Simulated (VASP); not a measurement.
# BeCdO2 (P3m1) in VASP: dielectric tensor with r2SCAN

Aim: the dielectric tensor of BeCdO2 with r2SCAN.

Program: VASP 6.6.1. These are calculated values, not measurements. Logs are shortened: lines on timing, memory, paths and dates and some standing lists are left out, and cuts for length are marked.

## Step 1: The cell of the first run

It takes space group P3m1 (No. 156, trigonal). The conventional cell has a = 3.050 Å, b = 3.050 Å, c = 5.442 Å, α = 90.00°, β = 90.00°, γ = 120.00°. Be (site symmetry 3m) has 4 O at 1.55 to 1.84 Å within 2.1 Å. Within 2.8 Å of Cd (site symmetry 3m) lie 4 O at 2.14 Å. O (site symmetry 3m) has 1 Be at 1.55 Å and 3 Cd at 2.14 Å within 2.2 Å. O (site symmetry 3m) has 3 Be at 1.84 Å and 1 Cd at 2.14 Å within 2.4 Å.

## Step 2: Dielectric tensor, r2SCAN

The input, INCAR:

```
PREC = Accurate
ENCUT = 520
EDIFF = 1E-8
ISMEAR = 0
SIGMA = 0.01
LREAL = False
LASPH = True
NELM = 100
ALGO = Normal
ISIF = 2
LWAVE = False
LCHARG = False
METAGGA = R2SCAN
LMIXTAU = True
LCALCEPS = True
```

The input, KPOINTS:

```
regular mesh
0
Gamma
  9 9 4
```

The input, POSCAR:

```
BeCdO2
1.0
    3.0502977096      0.0000000000      0.0000000000
   -1.5251488548      2.6416353056      0.0000000000
    0.0000000000      0.0000000000      5.4421438919
Be Cd O
1 1 2
Direct
    0.3333333333      0.6666666667      0.0146124929
    0.6666666667      0.3333333333      0.5216999830
    0.3333333333      0.6666666667      0.2986104439
    0.6666666667      0.3333333333      0.9150770801
```

Potentials or basis: VASP PAW PBE potentials, release 64 (Be, Cd, O).

Run with:

```sh
$ cat potpaw_PBE.64/Be/POTCAR potpaw_PBE.64/Cd/POTCAR potpaw_PBE.64/O/POTCAR > POTCAR
$ mpirun -np 1 vasp_std > vasp.out
```

OUTCAR:

```text
PREC = Accurate
   ENCUT = 520
   EDIFF = 1E-8
   ISMEAR = 0
   LREAL = False
   LASPH = True
   NELM = 100
   ISIF = 2
   METAGGA = R2SCAN

 ion  position               nearest neighbor table
   1  0.333  0.667  0.015-   3 1.55   4 1.84   4 1.84   4 1.84
   2  0.667  0.333  0.522-   3 2.14   3 2.14   3 2.14   4 2.14
   3  0.333  0.667  0.299-   1 1.55   2 2.14   2 2.14   2 2.14
   4  0.667  0.333  0.915-   1 1.84   1 1.84   1 1.84   2 2.14

  LATTYP: Found a hexagonal cell.
 ALAT       =     3.0502977096
 C/A-ratio  =     1.7841353238

  Lattice vectors:

 A1 = (   3.0502977096,   0.0000000000,   0.0000000000)
 A2 = (  -1.5251488548,   2.6416353056,   0.0000000000)
 A3 = (   0.0000000000,   0.0000000000,   5.4421438919)

Analysis of symmetry for initial positions (statically):
=====================================================================
 Subroutine PRICEL returns:
 Original cell was already a primitive cell.

 Routine SETGRP: Setting up the symmetry group for a
 hexagonal supercell.

 Subroutine GETGRP returns: Found  6 space group operations
 (whereof  6 operations were pure point group operations)
 out of a pool of 24 trial point group operations.

The static configuration has the point symmetry C_3v.

Analysis of symmetry for dynamics (positions and initial velocities):
=====================================================================
 Subroutine PRICEL returns:
 Original cell was already a primitive cell.

 Routine SETGRP: Setting up the symmetry group for a
 hexagonal supercell.

 Subroutine GETGRP returns: Found  6 space group operations
 (whereof  6 operations were pure point group operations)
 out of a pool of 24 trial point group operations.

The dynamic configuration has the point symmetry C_3v.

 Subroutine INISYM returns: Found  6 space group operations
 (whereof  6 operations are pure point group operations),
 and found     1 'primitive' translations

----------------------------------------------------------------------------------------

                                     Primitive cell

  volume of cell :      43.8516

  direct lattice vectors                    reciprocal lattice vectors
     3.050297710  0.000000000  0.000000000     0.327836852  0.189276695  0.000000000
    -1.525148855  2.641635306  0.000000000     0.000000000  0.378553390  0.000000000
     0.000000000  0.000000000  5.442143892     0.000000000  0.000000000  0.183751114

  length of vectors
     3.050297710  3.050297710  5.442143892     0.378553390  0.378553390  0.183751114

  position of ions in fractional coordinates (direct lattice)
     0.333333333  0.666666667  0.014612493
     0.666666667  0.333333333  0.521699983
     0.333333333  0.666666667  0.298610444
     0.666666667  0.333333333  0.915077080

  ion indices of the primitive-cell ions
   primitive index   ion index
                 1           1
                 2           2
                 3           3
                 4           4

----------------------------------------------------------------------------------------

 KPOINTS: regular mesh

Automatic generation of k-mesh.
 Grid dimensions read from file:
 generate k-points for:    9    9    4

 Generating k-lattice:

  Cartesian coordinates                     Fractional coordinates (reciprocal lattice)
     0.036426317  0.021030744  0.000000000     0.111111111 -0.000000000  0.000000000
     0.000000000  0.042061488  0.000000000     0.000000000  0.111111111  0.000000000
     0.000000000  0.000000000  0.045937778     0.000000000  0.000000000  0.250000000

  Length of vectors
     0.042061488  0.042061488  0.045937778

  Shift w.r.t. Gamma in fractional coordinates (k-lattice)
     0.000000000  0.000000000  0.000000000

 Subroutine IBZKPT returns following result:
 ===========================================

 Found     43 irreducible k-points:

 Following reciprocal coordinates:
[... 36 lines left out ...]
   ISTART =      0    job   : 0-new  1-cont  2-samecut
   ICHARG =      2    charge: 1-file 2-atom 10-const
   ISPIN  =      1    spin polarized calculation?
   LNONCOLLINEAR =      F non collinear calculations
   LSORBIT =      F    spin-orbit coupling
   LASPH  =      T    aspherical Exc in radial PAW
   ENCUT  =  520.0 eV  38.22 Ry    6.18 a.u.   5.67  5.67 10.12*2*pi/ulx,y,z
   NELM   =    100;   NELMIN=  2; NELMDL= -5     # of ELM steps
   EDIFF  = 0.1E-07   stopping-criterion for ELM
   LREAL  =      F    real-space projection
   EDIFFG = 0.1E-06   stopping-criterion for IOM
   NSW    =      0    number of steps for IOM
   IBRION =     -1    ionic relax: 0-MD 1-quasi-New 2-CG
   NFREE  =      0    steps in history (QN), initial steepest desc. (CG)
   ISIF   =      2    stress and relaxation
   ISYM   =      2    0-nonsym 1-usesym 2-fastsym
   POTIM  = 0.5000    time-step for ionic-motion
   TEBEG  =    0.0;   TEEND  =   0.0 temperature during run
   PSTRESS=    0.0 pullay stress
   NELECT =      26.0000    total number of electrons
   NUPDOWN=      -1.0000    fix difference up-down
   EMIN   =  10.00;   EMAX   =-10.00  energy-range for DOS
   EFERMI =   0.00;   METHOD = LEGACY
   ISMEAR =     0;   SIGMA  =   0.01  broadening in eV -4-tet -1-fermi 0-gaus
   EFERMI_NEDOS =   21; number of points for ismear=-14 and -15
   IALGO  =     38    algorithm
   IMIX   =      4    mixing-type and parameters
     AMIX     =   0.40;   BMIX     =  1.00
     AMIX_MAG =   1.60;   BMIX_MAG =  1.00
  volume/ion in A,a.u.               =      10.96        73.98
  Fermi-wavevector in a.u.,A,eV,Ry     =   1.375322  2.598981 25.735547  1.891509
  Thomas-Fermi vector in A             =   2.500668
   LORBIT       =      0    0 simple, 1 ext, 2 COOP (PROOUT), +10 PAW based schemes
   METAGGA = R2SCAN    functional components
   LHFCALC =     F    Hartree Fock is set to
   AEXX    =    0.0000 exact exchange contribution
   IVDW    =     0    specifies the selected vdW correction
   LEPSILON=     F    determine dielectric tensor
   LRPA    =     F    only Hartree local field effects (RPA)
   LRPA       =     F
 non-spin polarized calculation
 Gauss-broadening in eV      SIGMA  =   0.01
  energy-cutoff  :      520.00
  volume of cell :       43.85
 maximum number of plane-waves:      1208
 NGX is ok and might be reduce to    24
   NGX = 11   NGY = 11   NGZ = 21

 number of electron      26.0000004 magnetization

 Free energy of the ion-electron system (eV)
  ---------------------------------------------------
  ext. energy  EPLUGINS =         0.00000000
  ---------------------------------------------------
  free energy    TOTEN  =       -43.26947364 eV

  energy without entropy =      -43.26947364  energy(sigma->0) =      -43.26947364

 E-fermi :   1.9668     XC(G=0): -11.5177

 val. band max:        1.9049808671   @ k =   0.0000   0.0000   0.0000
 cond. band min:   10000.0000000000   @ k =   0.0000   0.0000   0.0000
 fundamental gap:   9998.0950191329
 Fermi energy:         1.9667615030

 k-point     1 :       0.0000    0.0000    0.0000
  band No.  band energies     occupation
      1     -17.1044      2.00000
      2     -16.1252      2.00000
      3      -6.1220      2.00000
      4      -5.8203      2.00000
      5      -5.8203      2.00000
      6      -4.9292      2.00000
[... 457 lines left out ...]
      4      -5.5941      2.00000
      5      -5.4794      2.00000
      6      -5.1745      2.00000
[... 9 lines left out ...]
     16   10000.0000      0.00000
     17   10000.0000      0.00000

 [... further k-points ...]

------------------------ aborting loop because EDIFF is reached ----------------------------------------

            Ionic dipole moment: p[ion]=(   -15.25149     8.80545   -24.09917 ) |e| Angst

 Total electronic dipole moment: p[elc]=(    -3.04857     1.76009    -5.07799 ) |e| Angst

 MACROSCOPIC STATIC DIELECTRIC TENSOR (including local field effects)
 ------------------------------------------------------
           4.279405     0.000000     0.000000
          -0.000000     4.279405     0.000000
           0.000000     0.000000     4.720655
 ------------------------------------------------------

 PIEZOELECTRIC TENSOR (including local field effects) (e Angst)
          XX          YY          ZZ          XY          YZ          ZX
  --------------------------------------------------------------------------------
  x     0.00000     0.00000     0.00000     0.07580     0.00000     1.43787
  y     0.07580    -0.07580    -0.00000     0.00000     1.43786     0.00000
  z     1.25402     1.25402    -1.39405     0.00000     0.00000     0.00000

 PIEZOELECTRIC TENSOR (including local field effects) (C/m^2)
          XX          YY          ZZ          XY          YZ          ZX
  --------------------------------------------------------------------------------
  x     0.00000     0.00000     0.00000     0.02769     0.00000     0.52534
  y     0.02769    -0.02769    -0.00000     0.00000     0.52534     0.00000
  z     0.45817     0.45817    -0.50934     0.00000     0.00000     0.00000

 BORN EFFECTIVE CHARGES (including local field effects) (in |e|, cummulative output)
 ---------------------------------------------------------------------------------
 ion    1
    1     1.90570     0.00000     0.00000
    2     0.00000     1.90570     0.00000
    3     0.00000    -0.00000     2.38540
 ion    2
    1     2.00169     0.00000     0.00000
    2     0.00000     2.00169     0.00000
    3     0.00000     0.00000     2.13332
 ion    3
    1    -1.91956     0.00000     0.00000
    2     0.00000    -1.91956     0.00000
    3     0.00000    -0.00000    -2.67435
 ion    4
    1    -1.98783     0.00000     0.00000
    2     0.00000    -1.98783     0.00000
    3     0.00000    -0.00000    -1.84437

  FORCE on cell =-STRESS in cart. coord.  units (eV):
  Direction    XX          YY          ZZ          XY          YZ          ZX
  --------------------------------------------------------------------------------------
  -------------------------------------------------------------------------------------
  Total        0.4641173      0.4641173      0.4837155      0.0000000      0.0000000      0.0000000
  in kB       16.9571641     16.9571641     17.6732114      0.0000000      0.0000000      0.0000000
  external PRESSURE =      17.1958465 kB  Pullay stress =       0.0000000 kB

 VOLUME and BASIS-vectors are now :
 -----------------------------------------------------------------------------
  energy-cutoff  :      520.00
  volume of cell :       43.85
      direct lattice vectors                 reciprocal lattice vectors
     3.050297710  0.000000000  0.000000000     0.327836852  0.189276695  0.000000000
    -1.525148855  2.641635306  0.000000000     0.000000000  0.378553390  0.000000000
     0.000000000  0.000000000  5.442143892     0.000000000  0.000000000  0.183751114

 POSITION                                       TOTAL-FORCE (eV/Angst)
 -----------------------------------------------------------------------------------
     -0.00000      1.76109      0.07952         0.000000     -0.000000      0.069372
      1.52515      0.88055      2.83917        -0.000000     -0.000000      0.126368
     -0.00000      1.76109      1.62508         0.000000     -0.000000     -0.267310
      1.52515      0.88055      4.97998        -0.000000      0.000000      0.071570
 -----------------------------------------------------------------------------------
    total drift:                                0.000001     -0.000000      0.006635

  FREE ENERGIE OF THE ION-ELECTRON SYSTEM (eV)
  ---------------------------------------------------
  free  energy   TOTEN  =       -43.2694736368 eV

  energy  without entropy=      -43.2694736368  energy(sigma->0) =      -43.26947364
```

It took 64 min on 1 thread of Intel Xeon Platinum 8259CL at 2.50GHz (Skylake/Cascade Lake), shared host; peak memory 0.59 GiB.

What came out:

```yaml
Band_gap_on_the_k_mesh: 1.25 eV
Electronic_dielectric_tensor_diagonal: 4.28, 4.28, 4.72
Born_charges_mean_of_the_diagonal: Be +2.07; Cd +2.05; O -2.17, -1.94 e
```

Levels at points of the mesh, in eV from the valence-band top:
| k point | band 10 | band 11 | band 12 | band 13 | band 14 | band 15 | band 16 | band 17 |
| --- | --- | --- | --- | --- | --- | --- | --- | --- |
| (0.00, 0.00, 0.00) | -1.75 | -1.37 | 0.00 | 0.00 | 1.25 | 7.32 | 9.56 | 12.96 |
| (0.00, 0.00, 0.50) | -1.60 | -1.60 | -0.15 | -0.15 | 2.88 | 6.05 | 10.69 | 13.02 |

Electronic dielectric tensor:
```
4.28 0.00 0.00
0.00 4.28 0.00
0.00 0.00 4.72
```

Born effective charge tensors (e):
atom 1, Be
```
1.91 0.00 0.00
0.00 1.91 0.00
0.00 0.00 2.39
```
atom 2, Cd
```
2.00 0.00 0.00
0.00 2.00 0.00
0.00 0.00 2.13
```
atom 3, O
```
-1.92  0.00  0.00
 0.00 -1.92  0.00
 0.00  0.00 -2.67
```
atom 4, O
```
-1.99  0.00  0.00
 0.00 -1.99  0.00
 0.00  0.00 -1.84
```

Dipole moments of the cell (e·Å, modulo the quantum; the electronic one includes what the last applied field induces): ionic -15.251, 8.805, -24.099; electronic -3.049, 1.760, -5.078

Caveat: the PAW data sets were made with another functional, which shifts forces and pressure a little.

Where the log of VASP gives a gap of about 10000 eV, its empty bands hold a placeholder energy. The results here don't use that gap.

A closer look at the VASP input:

The output of the VASP run above holds a warning:

```
One or more components of EFIELD_PEAD are too large for comfort. In
all probability, you are too near to the onset of Zener tunneling.
Possible SOLUTIONS:
) Choose a smaller electric field.
) Use a less dense grid of k-points.
```

The finite field is too strong for this gap and k mesh. Near the onset of Zener tunnelling the polarised state is no longer stable, and the response needn't be linear. A weaker field also needs a tight EDIFF, as the signal shrinks with it.

So the calculation was run again with this line in the INCAR, all else as before:

```
EFIELD_PEAD = 0.002 0.002 0.002
```

The warning no longer appears.

|  | first run | second run |
| --- | --- | --- |
| electronic dielectric constant, mean of the diagonal | 4.43 | 4.35 |
| largest Born charge in size, mean of the diagonal (e) | 2.17 | 2.13 |

With the change the largest Born charge falls by 0.04 e and the dielectric constant falls by 0.08 (1.8 %). The weaker field's signal is nearer the noise of the electronic convergence, so the difference is a guide to the uncertainty rather than a correction.

Both runs used VASP 6.6.1, the later one in a build with local bug fixes that don't change this comparison. The second took 30 min on one core of an Intel Xeon Platinum 8375C, on a shared host.
